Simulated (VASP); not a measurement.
Set up this calculation in VASP 6.6.1, as the native input.

* Task: evGW0 quasiparticle levels
* Functional: LDA
* Potentials or basis: VASP PAW LDA potentials, release 64 (Hf_sv_GW, S_GW)
* Cutoff: 500 eV
* k mesh: 4 × 4 × 2
* Occupations: gaussian, width 0.01 eV
* Spin: no spin polarisation
* Cutoff of the response function: 100
* Frequency points: 64
* Empty bands: 157
* GW scheme: evGW0
* GW iterations: 4
* Further INCAR settings: ALGO = EVGW0; EDIFF = 1e-08; NBANDS = 169

HfS2:

```
Hf S
1.0
     3.63966    0.00000    0.00000
    -1.81983    3.15204    0.00000
     0.00000    0.00000    6.05556
Hf S
1 2
Direct
  0.00000 0.00000 0.00000
  0.33333 0.66667 0.23605
  0.66667 0.33333 0.76395
```

The cell is a database's computed one.

These files were run (other wordings do the same):

POSCAR

```
HfS2
1.0
    3.6396641800      0.0000000000      0.0000000000
   -1.8198320900      3.1520416411      0.0000000000
    0.0000000000      0.0000000000      6.0555624700
Hf S
1 2
Direct
    0.0000000000      0.0000000000      0.0000000000
    0.3333333333      0.6666666667      0.2360479500
    0.6666666667      0.3333333333      0.7639520500
```

INCAR.step1

```
SYSTEM = HfS2
ALGO = Normal ; EDIFF = 1E-8
ENCUT = 500 ; ISMEAR = 0
LASPH = .True. ; LCHARG = .False.
LREAL = .False. ; LWAVE = .True.
NELM = 80 ; PREC = Accurate
SIGMA = 0.01
```

INCAR.step2

```
SYSTEM = HfS2
ALGO = Exact ; EDIFF = 1E-8
ENCUT = 500 ; ISMEAR = 0
ISTART = 1 ; LASPH = .True.
LCHARG = .False. ; LOPTICS = .True.
LREAL = .False. ; LWAVE = .True.
NBANDS = 169 ; NELM = 1
PREC = Accurate ; SIGMA = 0.01
```

INCAR.step3

```
SYSTEM = HfS2
ALGO = EVGW0 ; EDIFF = 1E-8
ENCUT = 500 ; ENCUTGW = 100
ISMEAR = 0 ; ISTART = 1
LASPH = .True. ; LCHARG = .False.
LREAL = .False. ; LWAVE = .False.
NBANDS = 169 ; NBANDSGW = 20
NELMGW = 4 ; NOMEGA = 64
PREC = Accurate ; PRECFOCK = Fast
SIGMA = 0.01
```

KPOINTS

```
k-points
0
Gamma
  4 4 2
  0 0 0
```

Potentials or basis: VASP PAW LDA potentials, release 64 (Hf_sv_GW, S_GW).

Launch:

```sh
$ cat potpaw_LDA.64/Hf_sv_GW/POTCAR potpaw_LDA.64/S_GW/POTCAR > POTCAR
$ cp INCAR.step1 INCAR
$ mpirun -np 1 vasp_std > vasp.out
$ cp INCAR.step2 INCAR
$ mpirun -np 1 vasp_std > vasp.out
$ cp INCAR.step3 INCAR
$ mpirun -np 1 vasp_std > vasp.out
```

It gave:

The band gap on the k mesh, mean-field level is 1.01 eV, indirect (least direct gap 1.83 eV), the quasiparticle gap is 2.33 eV and the least direct quasiparticle gap is 3.27 eV.

Caveat: the k mesh is coarse (spacing up to 0.52 Å⁻¹), so the values aren't converged; screening cutoff and mesh are small and nothing is extrapolated, so the quasiparticle values aren't converged; spin-orbit coupling is left out, which moves the levels of the heavy elements.

Run time: 9.6 min on 1 thread of Intel(R) Xeon(R) Platinum 8488C (Sapphire Rapids), with other jobs on the host, peak memory 0.92 GiB.

A closer look at the VASP input:

There is a warning in the output of the VASP run above:

```
Automatic setting of frequency mesh for GW failed. Frequency mesh
properly not suitable for determining QP energies. Consider
increasing number of kpoints.
```

The frequency grid, with NOMEGA = 64 and OMEGAMAX left to VASP, is too coarse for a Kohn–Sham gap of 1.01 eV. By default VASP stretches the grid to reach the deepest valence level, and Hf_sv_GW holds deep semicore states, so few points are left for the transitions near the gap. The warning speaks of k-points, but it appears when OMEGAMAX/NOMEGA is more than about half the Kohn–Sham gap, and a denser frequency grid ends it on the same k mesh.

So the calculation was run again with these lines in the INCAR, and nothing else changed:

```
NOMEGA = 96
OMEGAMAX = 30
```

The warning no longer appears. A third run, with NOMEGA = 192, tests whether that is enough.

|  | first run | second run | third run |
| --- | --- | --- | --- |
| quasiparticle gap (eV) | 2.33 | 2.19 | 2.16 |
| least direct quasiparticle gap (eV) | 3.27 | 3.12 | 3.09 |

The coarse grid made the gap 0.14 eV wider than the second run's. Refining further moves it by only 0.03 eV, so about 2.16 eV is the value to keep from these settings. The k mesh, the bands and the response cutoff are unchanged, so this says nothing about their convergence.

All runs used VASP 6.6.1, the later ones in a build with local bug fixes that don't change this comparison. The second took 25 min on one core of an Intel Xeon Platinum 8375C, on a shared host.
